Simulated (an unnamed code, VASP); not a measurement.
**Eu3Te: VASP beside the unnamed code**

```
CELL_PARAMETERS angstrom
5.05061 0.00000 0.00000
0.00000 5.05061 0.00000
0.00000 0.00000 5.05061
ATOMIC_POSITIONS crystal
Eu 0.50000 0.50000 0.00000
Eu 0.50000 0.00000 0.50000
Eu 0.00000 0.50000 0.50000
Te 0.00000 0.00000 0.00000
```

Alike in both runs: task single point; functional PBE; k mesh 5 × 5 × 5; occupations fermi-dirac, width 0.05 eV; collinear spin.

|  | VASP | unnamed code |
| --- | --- | --- |
| version | VASP 6.6.1 | unnamed code |
| potentials or method | VASP PAW PBE potentials, release 64 (Eu, Te) | unnamed-code PAW |
| plane-wave cutoff (eV) | 520 | 420 |
| valence electrons in the cell | 57 | 67 |

The unnamed code gave:

* gap on the k mesh at the Fermi level (eV): none
* pressure (GPa): 0.4
* net moment per atom (μB): 5.66
* size of the moment on the site where the two differ most (μB): 7.18

Question: Estimate VASP's values.

Answer: gap on the k mesh at the Fermi level (eV): none; pressure (GPa): 0.1; net moment per atom (μB): 5.60; size of the moment on the site where the two differ most (μB): 6.76.

Site moments also hang on the region over which each program counts them. A gap of «none» marks a metal or a gap that the smearing closes. VASP's potentials hold 57 valence electrons a cell and the unnamed code's 67, so a difference there can come from the potentials and not from the codes.

Neither program's run includes spin-orbit coupling. Noted on VASP's run: too few bands were computed for a metal, which may touch its energy and stress.

Run times:

|  | VASP | unnamed code |
| --- | --- | --- |
| wall time | not given | 18 s |
| run on | 1 core | 2 threads |
| processor | Intel Xeon 8259CL | Intel Xeon at 2.5 GHz (Skylake/Cascade Lake) |
| launch command | `mpirun -np 1 vasp_std > vasp.out` | `dft run input.yaml --threads 2 --pin off --max-ram 5120MiB --backend cpu --events-out ev --progress --plain --runs-dir out` |

Each run was timed once on a host shared with other jobs, which can slow it. A time includes anything else that the run computed. The unnamed code was a development build. These times show the scale of the cost.

A second look at the settings:

There is a warning in the output of the VASP run above:

```
Your highest band is occupied at some k-points! Unless you are
performing a calculation for an insulator or semiconductor, without
unoccupied bands, you have included TOO FEW BANDS!! Please increase
the parameter NBANDS in file INCAR to ensure that the highest band
is unoccupied at all k-points. It is always recommended to include
a few unoccupied bands to accelerate the convergence of
molecular-dynamics runs (even for insulators or semiconductors),
since the presence of unoccupied bands improves wavefunction
prediction and helps to suppress 'band-crossings'.
```

With 40 bands the highest one wasn't always empty. A run without an empty band can't tell whether further states should be occupied, and if they should, its results are off.

So the calculation was run again with this line in the INCAR, all else as before:

```
NBANDS = 56
```

The warning no longer appears.

|  | first run | second run |
| --- | --- | --- |
| energy per atom, σ → 0 (eV) | -9.9804 | -9.9931 |
| size of the cell's net moment (μB) | 22.42 | 22.63 |

With the change the energy per atom falls by 0.0127 eV and the net moment rises by 0.21 μB. As far as this setting goes, the second run's values are the better ones. The other settings and the input cell are as before, and weren't tested.

Both runs used VASP 6.6.1, the later one in a build with local bug fixes that don't change this comparison.
